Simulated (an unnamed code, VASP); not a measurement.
**GaP: VASP beside the unnamed code**

One calculation is typed for both programs; each brings its own data sets. How far apart do they land? The cell is taken from a series of runs on this material, whose earlier steps may have relaxed, scaled, displaced or heated it; both programs get it as it stands.

Main program and level: unnamed code; plane waves, with VASP 6.6.1 beside it; dielectric response at PBE.

**1. Starting point**

Symmetry: F-43m, No. 216, cubic system. Conventional cell: a = 5.505 Å, b = 5.505 Å, c = 5.505 Å, α = 90.00°, β = 90.00°, γ = 90.00°. Nearest to Ga lie 4 P at 2.38 Å. P has 4 Ga at 2.38 Å nearest. Farther neighbours are not listed.

**2. VASP: dielectric response, PBE**

The response to a field tests empty states and converges slowly with the mesh.

Lines of VASP's logs that name or quote its potential files are left out.

The input, INCAR:

```
SYSTEM = GaP
PREC = Accurate
ENCUT = 400
EDIFF = 1E-08
NELM = 120
ISMEAR = 0
SIGMA = 0.01
LREAL = .FALSE.
ALGO = Normal
GGA = PE
NBANDS = 15
LORBIT = 11
LWAVE = .FALSE.
LCHARG = .FALSE.
ISIF = 2
LEPSILON = .TRUE.
LASPH = .TRUE.
GGA_COMPAT = .FALSE.
EFERMI = MIDGAP
```

The input, POSCAR:

```
GaP
1.0
    0.0000000000      2.7525521125      2.7525521125
    2.7525521125      0.0000000000      2.7525521125
    2.7525521125      2.7525521125      0.0000000000
Ga P
1 1
Direct
    0.0000000000      0.0000000000      0.0000000000
    0.7500000000      0.7500000000      0.7500000000
```

The input, KPOINTS:

```
Automatic mesh
0
Gamma
7 7 7
0 0 0
```

PAW data sets: Ga_d and P (PBE family, release 64).

Run with:

```console
$ mpirun -np 1 vasp_std
```

Numbers of over 12 decimals in the logs are rounded to 6 here.

The program printed:

```text
[banner, memory and clock lines left out]
running    1 mpi-ranks, on    1 nodes
 distrk:  each k-point on    1 cores,    1 groups
 distr:  one band on    1 cores,    1 groups

 POSCAR found type information on POSCAR GaP
 POSCAR found :  2 types and       2 ions
 LDA part: xc-table for (Slater+PW92), standard interpolation
 POSCAR, INCAR and KPOINTS ok, starting setup
 FFT: planning ... GRIDC
 FFT: planning ... GRID_SOFT
 FFT: planning ... GRID
 WAVECAR not read
 entering main loop
       N       E                     dE             d eps       ncg     rms          rms(c)
DAV:   1     0.723829558075E+02    0.72383E+02   -0.81533E+03   616   0.149E+03
DAV:   2    -0.374604988576E+01   -0.76129E+02   -0.73159E+02   635   0.280E+02
DAV:   3    -0.929227373826E+01   -0.55462E+01   -0.55231E+01   768   0.639E+01
DAV:   4    -0.938089657247E+01   -0.88623E-01   -0.88594E-01   693   0.865E+00
DAV:   5    -0.938266272090E+01   -0.17661E-02   -0.17661E-02   811   0.106E+00    0.411E+00
DAV:   6    -0.914467233074E+01    0.23799E+00   -0.40142E-01   914   0.107E+01    0.270E+00
DAV:   7    -0.911980648294E+01    0.24866E-01   -0.92099E-02   755   0.206E+00    0.109E+00
DAV:   8    -0.912022811583E+01   -0.42163E-03   -0.13473E-02   761   0.146E+00    0.171E-01
DAV:   9    -0.912064091909E+01   -0.41280E-03   -0.13807E-03   728   0.539E-01    0.874E-02
DAV:  10    -0.912071339649E+01   -0.72477E-04   -0.11064E-04   924   0.110E-01    0.437E-02
DAV:  11    -0.912078831379E+01   -0.74917E-04   -0.10488E-04   656   0.873E-02    0.536E-03
DAV:  12    -0.912078798543E+01    0.32836E-06   -0.29965E-06   763   0.230E-02    0.239E-03
DAV:  13    -0.912078832700E+01   -0.34157E-06   -0.91976E-07   698   0.821E-03    0.179E-03
DAV:  14    -0.912078833579E+01   -0.87903E-08   -0.37776E-08   783   0.168E-03
   1 F= -.91207883E+01 E0= -.91207883E+01  d E =0.000000E+00
 Linear response reoptimize wavefunctions to high precision
DAV:   1    -0.912078833663E+01   -0.83674E-09   -0.34827E-09   718   0.420E-04
DAV:   2    -0.912078833658E+01    0.48203E-10   -0.11890E-10   405   0.853E-05
 Linear response G [H, r] |phi>, progress :
  Direction:   1
       N       E                     dE             d eps       ncg     rms
RMM:   1    -0.409079549292E+02   -0.40908E+02    0.16857E+02   700   0.228E+02
RMM:   2    -0.510376880049E+02   -0.10130E+02   -0.25789E+01  1256   0.334E+01
RMM:   3    -0.514480672916E+02   -0.41038E+00   -0.19233E+00  1225   0.816E+00
RMM:   4    -0.514826818159E+02   -0.34615E-01   -0.22612E-01  1288   0.232E+00
RMM:   5    -0.514745706245E+02    0.81112E-02   -0.36585E-04  1289   0.617E-01
RMM:   6    -0.514760360290E+02   -0.14654E-02   -0.36700E-03  1317   0.207E-01
RMM:   7    -0.514757794527E+02    0.25658E-03    0.20779E-04  1300   0.682E-02
RMM:   8    -0.514758239556E+02   -0.44503E-04   -0.66085E-05  1326   0.266E-02
RMM:   9    -0.514758203058E+02    0.36499E-05    0.26773E-06  1301   0.109E-02
RMM:  10    -0.514758215374E+02   -0.12317E-05   -0.38927E-06  1308   0.479E-03
RMM:  11    -0.514758212012E+02    0.33625E-06    0.86863E-07  1156   0.219E-03
RMM:  12    -0.514758213144E+02   -0.11318E-06    0.14257E-08  1011   0.106E-03
RMM:  13    -0.514758213190E+02   -0.46621E-08    0.45494E-08   814   0.488E-04
 Linear response G [H, r] |phi>, progress :
  Direction:   2
       N       E                     dE             d eps       ncg     rms
RMM:   1    -0.393540799936E+02   -0.39354E+02    0.14676E+02   707   0.228E+02
RMM:   2    -0.520530577554E+02   -0.12699E+02   -0.22284E+01  1256   0.323E+01
RMM:   3    -0.526528428146E+02   -0.59979E+00   -0.16475E+00  1205   0.791E+00
RMM:   4    -0.526902257487E+02   -0.37383E-01   -0.21438E-01  1289   0.232E+00
RMM:   5    -0.526826546562E+02    0.75711E-02   -0.67007E-04  1283   0.583E-01
RMM:   6    -0.526840272479E+02   -0.13726E-02   -0.32502E-03  1319   0.189E-01
RMM:   7    -0.526837750614E+02    0.25219E-03    0.20449E-04  1292   0.648E-02
RMM:   8    -0.526838167240E+02   -0.41663E-04   -0.47988E-05  1325   0.250E-02
RMM:   9    -0.526838142032E+02    0.25208E-05    0.13297E-06  1307   0.103E-02
RMM:  10    -0.526838154115E+02   -0.12083E-05   -0.43776E-06  1304   0.454E-03
RMM:  11    -0.526838150641E+02    0.34742E-06    0.30705E-07  1161   0.210E-03
RMM:  12    -0.526838151488E+02   -0.84731E-07   -0.28780E-07   979   0.996E-04
RMM:  13    -0.526838151553E+02   -0.64611E-08   -0.20648E-07   776   0.448E-04
RMM:  14    -0.526838151559E+02   -0.57019E-09   -0.20402E-07   673   0.255E-04
RMM:  15    -0.526838151616E+02   -0.57891E-08   -0.25919E-07   588   0.178E-04
RMM:  16    -0.526838151680E+02   -0.63430E-08   -0.32237E-07   551   0.136E-04
RMM:  17    -0.526838151676E+02    0.41980E-09   -0.31952E-07   532   0.121E-04
RMM:  18    -0.526838151761E+02   -0.85656E-08   -0.41463E-07   504   0.106E-04
RMM:  19    -0.526838151585E+02    0.17605E-07   -0.24338E-07   468   0.109E-04
RMM:  20    -0.526838151629E+02   -0.44255E-08   -0.31015E-07   455   0.102E-04
[...]
Linear response G [H, r] |phi>, progress :
  Direction:   3
       N       E                     dE             d eps       ncg     rms
RMM:   1    -0.346288476641E+02   -0.34629E+02    0.21284E+02   689   0.220E+02
RMM:   2    -0.360479255742E+02   -0.14191E+01   -0.21109E+01  1212   0.304E+01
[...]
RMM:   7    -0.167748417352E+01   -0.25983E-06   -0.14866E-06  1298   0.423E-03
RMM:   8    -0.167748409099E+01    0.82532E-07   -0.12426E-08  1242   0.150E-03
RMM:   9    -0.167748411191E+01   -0.20926E-07   -0.12732E-07  1140   0.512E-04
RMM:  10    -0.167748409793E+01    0.13983E-07    0.21864E-08   972   0.192E-04
RMM:  11    -0.167748410169E+01   -0.37564E-08   -0.14380E-08   695   0.749E-05
 change of polarisation eV/A/(eV/A) component  2 :     1.804     3.355    -0.520
 dielectric tensor                  component  2 :     7.824    15.555    -2.255
 Linear response to external field (no local field effect), progress :
  Direction:   3
       N       E                     dE             d eps       ncg     rms          rms(c)
RMM:   1    -0.189628025537E+00   -0.18963E+00    0.17166E+00   667   0.620E+00
RMM:   2    -0.758559489321E+00   -0.56893E+00   -0.65039E-02  1196   0.150E+00
RMM:   3    -0.761582099875E+00   -0.30226E-02   -0.12869E-02  1246   0.455E-01
RMM:   4    -0.761752373979E+00   -0.17027E-03   -0.45270E-04  1249   0.120E-01
RMM:   5    -0.761755865149E+00   -0.34912E-05   -0.26213E-05  1279   0.334E-02
RMM:   6    -0.761757053940E+00   -0.11888E-05   -0.57484E-06  1251   0.107E-02
RMM:   7    -0.761756894049E+00    0.15989E-06   -0.25386E-07  1261   0.368E-03
RMM:   8    -0.761756942764E+00   -0.48715E-07   -0.34461E-07  1173   0.135E-03
RMM:   9    -0.761756912345E+00    0.30419E-07    0.20716E-08  1033   0.498E-04
RMM:  10    -0.761756917315E+00   -0.49695E-08   -0.20056E-08   883   0.210E-04
 change of polarisation eV/A/(eV/A) component  3 :     0.464    -0.520     1.524
 dielectric tensor                  component  3 :     2.014    -2.256     7.610
 Linear response to external field, progress :
  Direction:   1
       N       E                     dE             d eps       ncg     rms          rms(c)
RMM:   1    -0.216272229099E+00   -0.21627E+00    0.46851E+00  2123   0.800E+00
RMM:   2    -0.135785988921E+01   -0.11416E+01   -0.85929E-02  3849   0.177E+00    0.157E+00
RMM:   3    -0.132990879678E+01    0.27951E-01   -0.30586E-02  3864   0.101E+00    0.938E-01
RMM:   4    -0.138179864430E+01   -0.51890E-01   -0.29600E-02  3915   0.997E-01    0.189E-01
RMM:   5    -0.139835835013E+01   -0.16560E-01   -0.18923E-03  3982   0.292E-01    0.422E-02
RMM:   6    -0.140469781215E+01   -0.63395E-02   -0.23523E-04  4008   0.103E-01    0.338E-02
RMM:   7    -0.140553390604E+01   -0.83609E-03   -0.15038E-05  3819   0.416E-02    0.363E-03
RMM:   8    -0.140590405385E+01   -0.37015E-03   -0.10091E-05  4186   0.140E-02    0.192E-03
RMM:   9    -0.140586939656E+01    0.34657E-04    0.21649E-06  3925   0.547E-03    0.647E-04
RMM:  10    -0.140587780832E+01   -0.84118E-05   -0.21380E-07  4015   0.213E-03    0.301E-04
RMM:  11    -0.140586806552E+01    0.97428E-05    0.40037E-07  3987   0.923E-04    0.140E-04
RMM:  12    -0.140586516531E+01    0.29002E-05    0.79163E-08  3788   0.343E-04    0.454E-05
RMM:  13    -0.140586508231E+01    0.82999E-07    0.60603E-08  2041   0.147E-04    0.221E-05
RMM:  14    -0.140586409967E+01    0.98264E-06    0.30218E-09  1424   0.763E-05    0.196E-06
 change of polarisation eV/A/(eV/A) component  1 :     2.606     0.926     0.362
 dielectric tensor                  component  1 :    12.307     4.019     1.569
 Linear response to external field, progress :
  Direction:   2
       N       E                     dE             d eps       ncg     rms          rms(c)
RMM:   1    -0.216451831195E+00   -0.21645E+00    0.46833E+00  2123   0.799E+00
RMM:   2    -0.135791743791E+01   -0.11415E+01   -0.85930E-02  3849   0.177E+00    0.157E+00
RMM:   3    -0.132992747730E+01    0.27990E-01   -0.30787E-02  3862   0.101E+00    0.939E-01
RMM:   4    -0.138190988580E+01   -0.51982E-01   -0.29631E-02  3912   0.997E-01    0.188E-01
RMM:   5    -0.139811981229E+01   -0.16210E-01   -0.18233E-03  3980   0.292E-01    0.429E-02
RMM:   6    -0.140471363132E+01   -0.65938E-02   -0.21556E-04  4014   0.104E-01    0.339E-02
RMM:   7    -0.140553072953E+01   -0.81710E-03   -0.43121E-06  3822   0.414E-02    0.344E-03
RMM:   8    -0.140590578989E+01   -0.37506E-03   -0.98805E-06  4170   0.141E-02    0.191E-03
RMM:   9    -0.140587104729E+01    0.34743E-04    0.15449E-06  3942   0.546E-03    0.642E-04
RMM:  10    -0.140587754155E+01   -0.64943E-05   -0.58018E-07  4008   0.214E-03    0.290E-04
RMM:  11    -0.140586950071E+01    0.80408E-05    0.26627E-07  4014   0.935E-04    0.150E-04
RMM:  12    -0.140586599685E+01    0.35039E-05    0.85663E-09  3847   0.344E-04    0.458E-05
RMM:  13    -0.140586590472E+01    0.92132E-07    0.80850E-08  2061   0.143E-04    0.247E-05
RMM:  14    -0.140586510433E+01    0.80039E-06   -0.29492E-09  1402   0.718E-05    0.648E-06
 change of polarisation eV/A/(eV/A) component  2 :     0.921     2.606     0.317
 dielectric tensor                  component  2 :     3.994    12.307     1.377
 Linear response to external field, progress :
  Direction:   3
       N       E                     dE             d eps       ncg     rms          rms(c)
RMM:   1    -0.217127625559E+00   -0.21713E+00    0.46765E+00  2123   0.800E+00
RMM:   2    -0.135787892874E+01   -0.11408E+01   -0.85990E-02  3848   0.177E+00    0.157E+00
RMM:   3    -0.132991232179E+01    0.27967E-01   -0.30486E-02  3866   0.101E+00    0.938E-01
RMM:   4    -0.138182119482E+01   -0.51909E-01   -0.29692E-02  3908   0.996E-01    0.189E-01
RMM:   5    -0.139834920072E+01   -0.16528E-01   -0.18249E-03  3983   0.292E-01    0.422E-02
RMM:   6    -0.140469575774E+01   -0.63466E-02   -0.21923E-04  4006   0.103E-01    0.338E-02
RMM:   7    -0.140553701000E+01   -0.84125E-03   -0.67084E-06  3819   0.415E-02    0.360E-03
RMM:   8    -0.140590518790E+01   -0.36818E-03   -0.96106E-06  4183   0.140E-02    0.192E-03
RMM:   9    -0.140587028659E+01    0.34901E-04    0.31332E-06  3925   0.547E-03    0.646E-04
RMM:  10    -0.140587911986E+01   -0.88333E-05   -0.27728E-07  4009   0.213E-03    0.301E-04
RMM:  11    -0.140586930165E+01    0.98182E-05    0.53263E-07  3986   0.924E-04    0.141E-04
RMM:  12    -0.140586639540E+01    0.29062E-05    0.12676E-07  3787   0.343E-04    0.452E-05
RMM:  13    -0.140586634273E+01    0.52671E-07    0.58711E-08  2048   0.148E-04    0.225E-05
RMM:  14    -0.140586535615E+01    0.98658E-06    0.14306E-07  1414   0.763E-05    0.253E-06
 change of polarisation eV/A/(eV/A) component  3 :     0.711     0.577     2.606
 dielectric tensor                  component  3 :     3.083     2.505    12.307
 Born effective charges drift removed
```

From OUTCAR (step 2):

```text
ion  position               nearest neighbor table
   1  0.000  0.000  0.000-   2 2.38   2 2.38   2 2.38   2 2.38
   2  0.750  0.750  0.750-   1 2.38   1 2.38   1 2.38   1 2.38

  LATTYP: Found a face centered cubic cell.
 ALAT       =     5.5051042250

 Subroutine GETGRP returns: Found 24 space group operations
 (whereof 24 operations were pure point group operations)

The static configuration has the point symmetry T_d .

 Found     20 irreducible k-points:

   k-points           NKPTS =     20   k-points in BZ     NKDIM =     20   number of bands    NBANDS=     15

   dimension x,y,z NGX =    28 NGY =   28 NGZ =   28
   dimension x,y,z NGXF=    56 NGYF=   56 NGZF=   56

   ENCUT  =  400.0 eV  29.40 Ry    5.42 a.u.   6.35  6.35  6.35*2*pi/ulx,y,z

   NELECT =      18.0000    total number of electrons

 k-points in reciprocal lattice and weights: Automatic mesh
   0.00000000  0.00000000  0.00000000       0.003
   0.14285714  0.00000000  0.00000000       0.023
   0.28571429  0.00000000  0.00000000       0.023
   0.42857143  0.00000000  0.00000000       0.023
   0.14285714  0.14285714  0.00000000       0.017
   0.28571429  0.14285714  0.00000000       0.070
   0.42857143  0.14285714  0.00000000       0.070
  -0.42857143  0.14285714  0.00000000       0.070
  -0.28571429  0.14285714  0.00000000       0.070
[...]
-0.42857143  0.42857143  0.14285714       0.070
  -0.28571429  0.42857143  0.14285714       0.070

 average (electrostatic) potential at core
       1 -65.6523       2 -83.6797

  Total       -0.0420929     -0.0420929     -0.0420929      0.0000000      0.0000000     -0.0000000
  in kB       -1.6168996     -1.6168996     -1.6168996      0.0000000      0.0000000     -0.0000000
  external PRESSURE =      -1.6168996 kB  Pullay stress =       0.0000000 kB

  energy-cutoff  :      400.00
  volume of cell :       41.71
      direct lattice vectors                 reciprocal lattice vectors
     0.000000000  2.752552113  2.752552113    -0.181649604  0.181649604  0.181649604
     2.752552113  0.000000000  2.752552113     0.181649604 -0.181649604  0.181649604
     2.752552113  2.752552113  0.000000000     0.181649604  0.181649604 -0.181649604

 POSITION                                       TOTAL-FORCE (eV/Angst)
 -----------------------------------------------------------------------------------
      0.00000      0.00000      0.00000        -0.000000     -0.000000     -0.000000
      4.12883      4.12883      4.12883         0.000000      0.000000      0.000000
 -----------------------------------------------------------------------------------
    total drift:                               -0.000001     -0.000001     -0.000001

 MACROSCOPIC STATIC DIELECTRIC TENSOR (including local field effects in DFT)
 ------------------------------------------------------
          12.307395    -0.000000    -0.000000
           0.000000    12.307395    -0.000000
           0.000000     0.000000    12.307395
 ------------------------------------------------------

 PIEZOELECTRIC TENSOR (including local field effects)  for field in x, y, z        (C/m^2)
          XX          YY          ZZ          XY          YZ          ZX
  --------------------------------------------------------------------------------
  x    -0.00000     0.00000     0.00000     0.00000     0.85680     0.00000
  y     0.00000    -0.00000    -0.00000     0.00000     0.00000     0.85680
  z     0.00000     0.00000    -0.00000     0.85680     0.00000     0.00000

 BORN EFFECTIVE CHARGES (including local field effects) (in |e|, cummulative output)
 ---------------------------------------------------------------------------------
 ion    1
    1     2.32718     0.00000     0.00000
    2    -0.00000     2.32718    -0.00000
    3     0.00000    -0.00000     2.32718
 ion    2
    1    -2.32718    -0.00000    -0.00000
    2     0.00000    -2.32718     0.00000
    3    -0.00000     0.00000    -2.32718
```

**A fault in the set-up: too coarse a k mesh for the dielectric tensor**

The dielectric tensor of VASP's dielectric run in step 2 comes from a 7×7×7 mesh. It converges far more slowly with the k mesh than the energy does, because the transitions with the least energy weigh most and often lie in a small part of the zone. VASP doesn't warn of that, so only denser meshes can show it.

The rerun has a denser mesh. Changes to INCAR:

```diff
+KPAR = 4
```

KPOINTS:

```
Automatic mesh
0
Gamma
21 21 21
0 0 0
```

KPAR shares the k points among the ranks. Before and after:

| run | k mesh | ε∞ xx | Born charge xx of the first Ga (e) | Born charge xx of the first P (e) |
| --- | --- | --- | --- | --- |
| first run | 7×7×7 | 12.307 | 2.327 | -2.327 |
| the same again | 7×7×7 | 12.307 | 2.327 | -2.327 |
| test | 11×11×11 | 10.832 | 2.228 | -2.228 |
| test | 14×14×14 | 10.668 | 2.220 | -2.220 |
| rerun | 21×21×21 | 10.617 | 2.218 | -2.218 |

The last two rows agree within 0.051 in ε∞ and 0.003 e, so these results are converged in this setting to about that. The first run was on 1 MPI rank of Intel Xeon 6975P-C (Granite Rapids), shared host. The new runs used another build of VASP 6.6.1, on 4 MPI ranks of AMD EPYC (Zen 4) in a virtual machine, shared host.

ε∞ xx goes from 12.307 to 10.617 (-13.7 %), the Born charge xx of the first Ga goes from 2.327 to 2.218 e (-4.7 %) and the Born charge xx of the first P goes from -2.327 to -2.218 e (-4.7 %). These values supersede the first ones. Other numbers and conclusions above still rest on the first settings, and may be off too.

[end of part 1 of 2]

[Lines on the potential files, build, host, timing and source positions are cut from VASP's logs without a mark.]

[Logs are printed without paths, hosts, clocks, repeated set-up lines and the standing remarks that a program may print on its own settings, such as how far it seeks lower states.]

[Hosts, paths, dates, database ids (printed as entryN), source tags and the programs' standing remarks are cut or masked in the printed files.]
